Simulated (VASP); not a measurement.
# Zr5Ti3 in VASP: further runs, part 2 of 2

VASP 6.6.1. Earlier steps stand in the parts before.

## Step 3: Single point, PBE

INCAR reads:

```
PREC = Accurate
ENCUT = 400
EDIFF = 1E-6
ISMEAR = -1
SIGMA = 0.2568
LREAL = Auto
LASPH = T
NELM = 120
ALGO = Normal
ISIF = 2
LWAVE = F
LCHARG = F
GGA = PE
ISYM = -1
NBANDS = 162
GGA_COMPAT = F
```

KPOINTS reads:

```
explicit points
1
Reciprocal
  0.25000000   0.25000000   0.25000000 1
```

POSCAR reads:

```
Zr5Ti3
1.0
    8.0883500000     -0.0717440000      0.2860350000
   -0.0717440000      7.8939330000     -0.0068350000
    0.2860350000     -0.0068350000      8.1197920000
Zr Ti
15 9
Direct
    0.7060824110      0.0790492215      0.3814310784
    0.0292853097      0.4790203672      0.8713444237
    0.9009293551      0.8228371687      0.8047115941
    0.2426795620      0.1504846307      0.8184038106
    0.1286483743      0.0749054357      0.2775042810
    0.6091772487      0.7146557637      0.5579962711
    0.4964541347      0.1496681657      0.1047354074
    0.9706932389      0.4396840303      0.1971997558
   -0.0342427328      0.1819075435      0.5431852144
    0.0833977820      0.7972765130      0.0746284758
    0.6953024995      0.4321306062      0.9696079360
    0.3138466329      0.4367500423      0.1086992210
    0.4124005915      0.4842048633      0.7553008177
    0.7811583051      0.3952712068      0.6111194798
    0.3899983268      0.1003026295      0.4581122764
    0.3987815348      0.7872067224      0.9969190198
    0.2049581377      0.7912052697      0.6188546070
   -0.0422449559      0.7393861555      0.4603650242
    0.9072877972      0.1353690126      0.0663438401
    0.1971901810      0.4647259302      0.5255514068
    0.3945132004      0.7567175594      0.3234467806
    0.6597656411      0.7737329990      0.1336104915
    0.5746490114      0.4800925876      0.3457354207
    0.5698986092      0.0894628725      0.8095268364
```

Potentials or basis: VASP PAW PBE potentials, release 64 (Zr_sv, Ti_sv).

Launch:

```
cat potpaw_PBE.64/Zr_sv/POTCAR potpaw_PBE.64/Ti_sv/POTCAR > POTCAR
mpirun -np 1 vasp_std > vasp.out
```

OUTCAR:

```text
PREC = Accurate
   ENCUT = 400
   EDIFF = 1E-6
   ISMEAR = -1
   LREAL = Auto
   LASPH = T
   NELM = 120
   ISIF = 2
   GGA = PE
   ISYM = -1

 ion  position               nearest neighbor table
   1  0.706  0.079  0.381-  15 2.60   9 2.67  19 2.97   7 2.97  22 3.17  14 3.19   6 3.27  23 3.38
                             5 3.47   8 3.78
   2  0.029  0.479  0.871-   8 2.67  11 2.78   3 2.99  20 3.04  10 3.05  14 3.08  12 3.13   4 3.15
                            13 3.18  19 3.25   9 3.61
   3  0.901  0.823  0.805-  10 2.74  17 2.81  18 2.88   2 2.99  22 3.22  19 3.26   6 3.30   9 3.56
                            11 3.69   4 3.76  14 3.86
   4  0.243  0.150  0.818-  24 2.70  13 2.98  15 3.11   2 3.15   7 3.21  19 3.26  17 3.28   9 3.29
                            12 3.34  10 3.65   3 3.76   5 3.82
   5  0.129  0.075  0.278-   9 2.60  19 2.62  15 2.66  10 2.77   7 3.25   8 3.26  18 3.28  21 3.37
                            12 3.44   1 3.47   4 3.82
   6  0.609  0.715  0.558-  23 2.55  21 2.69  13 2.82  18 2.88  14 2.95   1 3.27   3 3.30  17 3.34
                            15 3.67
   7  0.496  0.150  0.105-  24 2.48  12 2.73  11 2.90  15 2.96   1 2.97  16 3.10   4 3.21   5 3.25
                            22 3.29  19 3.32  23 3.34
[... 189 lines left out ...]
      4     -48.4435      2.00000
      5     -48.4090      2.00000
      6     -48.3892      2.00000
[... 148 lines left out ...]
    155       8.8016      0.19384
    156       8.8916      0.14058
 [bands above 156 left out]

------------------------ aborting loop because EDIFF is reached ----------------------------------------

  FORCE on cell =-STRESS in cart. coord.  units (eV):
  Direction    XX          YY          ZZ          XY          YZ          ZX
  --------------------------------------------------------------------------------------
  -------------------------------------------------------------------------------------
  Total       22.4519193      1.7932030     12.4635972     -4.2849282      9.8255235      1.4157887
  in kB       69.4771954      5.5490451     38.5684524    -13.2596589     30.4049647      4.3811413
  external PRESSURE =      37.8648976 kB  Pullay stress =       0.0000000 kB

 VOLUME and BASIS-vectors are now :
 -----------------------------------------------------------------------------
  energy-cutoff  :      400.00
  volume of cell :      517.75
      direct lattice vectors                 reciprocal lattice vectors
     8.088350000 -0.071744000  0.286035000     0.123798747  0.001121370 -0.004360101
    -0.071744000  7.893933000 -0.006835000     0.001121370  0.126689815  0.000067141
     0.286035000 -0.006835000  8.119792000    -0.004360101  0.000067141  0.123309513

 POSITION                                       TOTAL-FORCE (eV/Angst)
 -----------------------------------------------------------------------------------
      5.81447      0.57075      3.29856         0.876442     -0.764452     -0.614539
      0.45174      3.77330      7.08024         1.769839     -0.100930     -2.220640
      7.45817      6.42529      6.78616        -2.049859      0.543063     -0.836136
      2.18617      1.16491      6.71366        -1.714961     -0.600693      0.602855
      1.11455      0.58017      2.28956         1.143227     -0.800863     -1.167655
      5.03557      5.59393      4.70018         0.627437      2.527405      1.283933
[... 16 lines left out ...]
      4.71241      3.74623      2.96839         0.052873     -2.002929     -1.012701
      4.83467      0.65979      6.73559         1.485234     -0.674058     -1.960203
 -----------------------------------------------------------------------------------
    total drift:                               -0.000058      0.002193     -0.000848

  FREE ENERGIE OF THE ION-ELECTRON SYSTEM (eV)
  ---------------------------------------------------
  free  energy   TOTEN  =      -189.8959200516 eV

  energy  without entropy=     -182.4133240927  energy(sigma->0) =     -186.15462207
```

OSZICAR:

```text
N       E                     dE             d eps       ncg     rms          rms(c)
DAV:   1     0.399840829250E+04    0.39984E+04   -0.12595E+05   324   0.164E+03
DAV:   2     0.352013168749E+03   -0.36464E+04   -0.35822E+04   332   0.583E+02
DAV:   3    -0.115670976888E+03   -0.46768E+03   -0.45415E+03   494   0.188E+02
[... 52 lines left out ...]
DAV:  56    -0.189895915097E+03   -0.17892E-05   -0.17770E-05   168   0.444E-04    0.549E-03
DAV:  57    -0.189895916615E+03   -0.15176E-05   -0.15349E-05   168   0.315E-04    0.548E-03
DAV:  58    -0.189895917960E+03   -0.13452E-05   -0.13301E-05   168   0.331E-04    0.573E-03
DAV:  59    -0.189895919119E+03   -0.11587E-05   -0.11514E-05   168   0.216E-04    0.585E-03
DAV:  60    -0.189895920052E+03   -0.93291E-06   -0.99814E-06   168   0.622E-04
   1 F= -.18989592E+03 E0= -.18615462E+03  d E =-.748260E+01
```

stdout:

```text
POSCAR found type information on POSCAR ZrTi
 POSCAR found :  2 types and      24 ions
 scaLAPACK will be used
 LDA part: xc-table for (Slater+PW92), standard interpolation
 POSCAR, INCAR and KPOINTS ok, starting setup
 FFT: planning ... GRIDC
[... 17 lines left out ...]
|     is unoccupied at all k-points. It is always recommended to include      |
|     a few unoccupied bands to accelerate the convergence of                 |
|     molecular-dynamics runs (even for insulators or semiconductors),        |
|     since the presence of unoccupied bands improves wavefunction            |
|     prediction and helps to suppress 'band-crossings'.                      |
|                                                                             |
 -----------------------------------------------------------------------------
```

Run time: 6.1 min. Hardware: 1 thread of Intel Xeon Platinum 8375C at 2.90GHz (Ice Lake), shared host; peak memory 0.41 GiB.

Results:

| Property | Result |
| --- | --- |
| Free energy | -189.8959 eV |
| Pressure | 3.8 GPa |
| Largest force | 3.786 eV/Å |

Forces in eV/Å, atoms in the order of the input:
```
Zr   0.876 -0.764 -0.615
Zr   1.770 -0.101 -2.221
Zr  -2.050  0.543 -0.836
Zr  -1.715 -0.601  0.603
Zr   1.143 -0.801 -1.168
Zr   0.627  2.527  1.284
Zr  -0.024 -1.835  1.050
Zr  -1.556  0.332  3.433
Zr   2.260 -2.328  1.951
Zr  -0.278 -0.048  0.268
Zr  -0.941  1.079  0.038
Zr  -0.193  0.725  0.907
Zr   0.145 -0.696  0.269
Zr  -1.852  2.271  0.409
Zr  -0.049  1.337  1.816
Ti   0.493  0.483 -1.655
Ti   1.509  1.158  1.346
Ti  -0.520 -0.290 -0.961
Ti  -0.882 -0.771 -1.564
Ti  -0.180 -0.301 -1.510
Ti  -2.414  0.300 -0.167
Ti   2.292  0.458  0.296
Ti   0.053 -2.003 -1.013
Ti   1.485 -0.674 -1.960
```

Caveat: the atoms stand as in a frame of molecular dynamics.

## Step 4: Single point, PBE

INCAR reads:

```
SYSTEM = Zr5Ti3
PREC     = Accurate       ! precision mode
ENCUT    = 400            ! plane-wave cutoff, eV
EDIFF    = 1E-6           ! SCF threshold, eV
ISMEAR   = -1             ! smearing method
SIGMA    = 0.2568         ! smearing width, eV
LREAL    = Auto         
LASPH    = .TRUE.         ! aspherical terms in the spheres
NELM     = 120            ! most SCF steps
ALGO     = Normal         ! electronic algorithm
ISIF     = 2              ! what is computed and relaxed
LWAVE    = .FALSE.        ! write WAVECAR
LCHARG   = .TRUE.         ! write CHGCAR
GGA      = PE             ! functional
LELF     = .TRUE.         ! ELF
LVHAR    = .TRUE.       
NBANDS   = 162            ! bands
ISYM     = -1           
GGA_COMPAT= .FALSE.
```

KPOINTS is that of step 3.

POSCAR reads:

```
Zr5Ti3
1.0
    8.0883500000     -0.0717440000      0.2860350000
   -0.0717440000      7.8939330000     -0.0068350000
    0.2860350000     -0.0068350000      8.1197920000
Zr Ti
15 9
Direct
    0.7122234126      0.0680907348      0.3948707770
    0.0228195541      0.4962787831      0.8598824791
    0.8874142517      0.8418494014      0.8266456216
    0.2225983756      0.1555370695      0.8137685263
    0.1259464690      0.0607287825      0.2857405686
    0.6138770241      0.7222007536      0.5643552110
    0.4959976190      0.1218598839      0.1117638522
    0.9652762340      0.4345022322      0.1901582005
   -0.0167694362      0.1711755862      0.5518236958
    0.0557853756      0.7923715650      0.0622939959
    0.6906826783      0.4252824720      1.0124363267
    0.3005566678      0.4362162572      0.1439312499
    0.4280602320      0.5312087072      0.7815933712
    0.7811292356      0.3981045351      0.6541610602
    0.4158195031      0.0888034182      0.4242398130
    0.3832349152      0.7959402697      0.9498691164
    0.2074896262      0.8499737879      0.5798094675
   -0.0424272218      0.7374677795      0.4538609194
    0.8646644176      0.1302307629      0.0244964207
    0.1658354179      0.4736182845      0.5146026459
    0.3817988081      0.7228835266      0.3049527730
    0.6962226452      0.8052377373      0.0863130183
    0.5068495246      0.4428760391      0.3566009270
    0.5956462928      0.1224242599      0.8188526359
```

Launch:

```
cat potpaw_PBE.64/Zr_sv/POTCAR potpaw_PBE.64/Ti_sv/POTCAR > POTCAR
mpirun -np 1 vasp_std > vasp.out
```

Wall time 5.9 min (1 thread of Intel Xeon Platinum 8375C at 2.90GHz (Ice Lake), shared host); peak memory 0.4 GiB.

The run converged. Its results:

| Item | Value |
| --- | --- |
| Free energy | -188.4105 eV |
| Pressure | 4.4 GPa |
| Largest force | 4.432 eV/Å |

Forces on the atoms (eV/Å):
```
Zr   2.605 -0.291 -0.945
Zr   2.013 -0.219 -1.379
Zr  -1.073  0.489 -4.272
Zr   0.120  0.186  0.794
Zr  -0.142 -0.480 -2.277
Zr   0.033  1.608 -0.024
Zr  -0.798 -1.084 -0.927
Zr  -1.234 -0.497  3.398
Zr   0.426 -1.267  2.092
Zr   1.319  0.209  1.782
Zr  -1.317  1.914  0.207
Zr  -0.604 -0.321 -1.329
Zr  -0.923 -2.403 -0.754
Zr  -1.392  1.098 -1.404
Zr  -1.844  0.440  3.489
Ti   0.532  1.492 -0.027
Ti   0.513 -0.406  1.783
Ti  -0.424 -0.007 -0.556
Ti   0.868 -0.073 -0.322
Ti   0.905  0.244 -0.371
Ti  -1.003  1.989 -0.490
Ti  -0.979 -0.492  1.953
Ti   2.099 -1.202  1.550
Ti   0.300 -0.926 -1.973
```

Stress tensor (GPa, compression positive):
```
7.32 0.21 0.58
0.21 1.29 2.53
0.58 2.53 4.70
```

Levels at points of the mesh, in eV from the Fermi level:
```tsv
k point	band 142	band 143	band 144	band 145	band 146	band 147	band 148	band 149
(0.25, 0.25, 0.25)	-0.11	-0.06	-0.04	-0.01	0.07	0.12	0.18	0.24
```

Caveat: the atoms stand as in a frame of molecular dynamics.

## Step 5: Summary

| cell | pressure (GPa) | largest force (eV/Å) |
| --- | --- | --- |
| as given, atomic positions A | 2.5 | 3.39 |
| as given, atomic positions B | 3.8 | 3.79 |
| as given, atomic positions C | 4.4 | 4.43 |

Alike in all rows: task single point; level PBE; potentials or basis VASP PAW PBE potentials, release 64 (Zr_sv, Ti_sv); no spin polarisation; k mesh 1 × 1 × 1, shifted; cutoff (eV) 400; smearing fermi-dirac 0.2568 eV.

Caveats: the atoms stand as in a frame of molecular dynamics.

Absolute energies hang on the potentials; compare differences alone.

Checking the settings:

There is a warning in the output of the VASP runs behind these results:

```
Your highest band is occupied at some k-points! Unless you are
performing a calculation for an insulator or semiconductor, without
unoccupied bands, you have included TOO FEW BANDS!! Please increase
the parameter NBANDS in file INCAR to ensure that the highest band
is unoccupied at all k-points. It is always recommended to include
a few unoccupied bands to accelerate the convergence of
molecular-dynamics runs (even for insulators or semiconductors),
since the presence of unoccupied bands improves wavefunction
prediction and helps to suppress 'band-crossings'.
```

With so few bands the highest one wasn't always empty. A run without an empty band can't tell whether further states should be occupied, and if they should, its results are off.

The runs in the next table were repeated with the change shown and all else as before. The warning no longer appears.

| run | change | quantity | first run | second run |
| --- | --- | --- | --- | --- |
| step 4: Zr5Ti3, PBE, 1×1×1 mesh, LELF .TRUE., LVHAR .TRUE. | NBANDS 162 → 227 | energy per atom, σ → 0 (eV) | -7.6953 | -7.6920 |
| step 3: Zr5Ti3, PBE, 1×1×1 mesh | NBANDS 162 → 227 | energy per atom, σ → 0 (eV) | -7.7564 | -7.7536 |
| Zr5Ti3, PBE, 1×1×1 mesh; its input isn't in this part, but step 5 uses its results | NBANDS 162 → 227 | pressure (GPa) | 2.47 | 2.54 |

As far as this setting goes, the second runs' values are the better ones. The other settings and the input cells are as before, and weren't tested. What the text above works out from the first values needs another look.

All runs used VASP 6.6.1, the later ones in a build with local bug fixes that don't change this comparison. The second runs took 237 s to 5.2 min each on one core of an Intel Xeon, on a shared host.
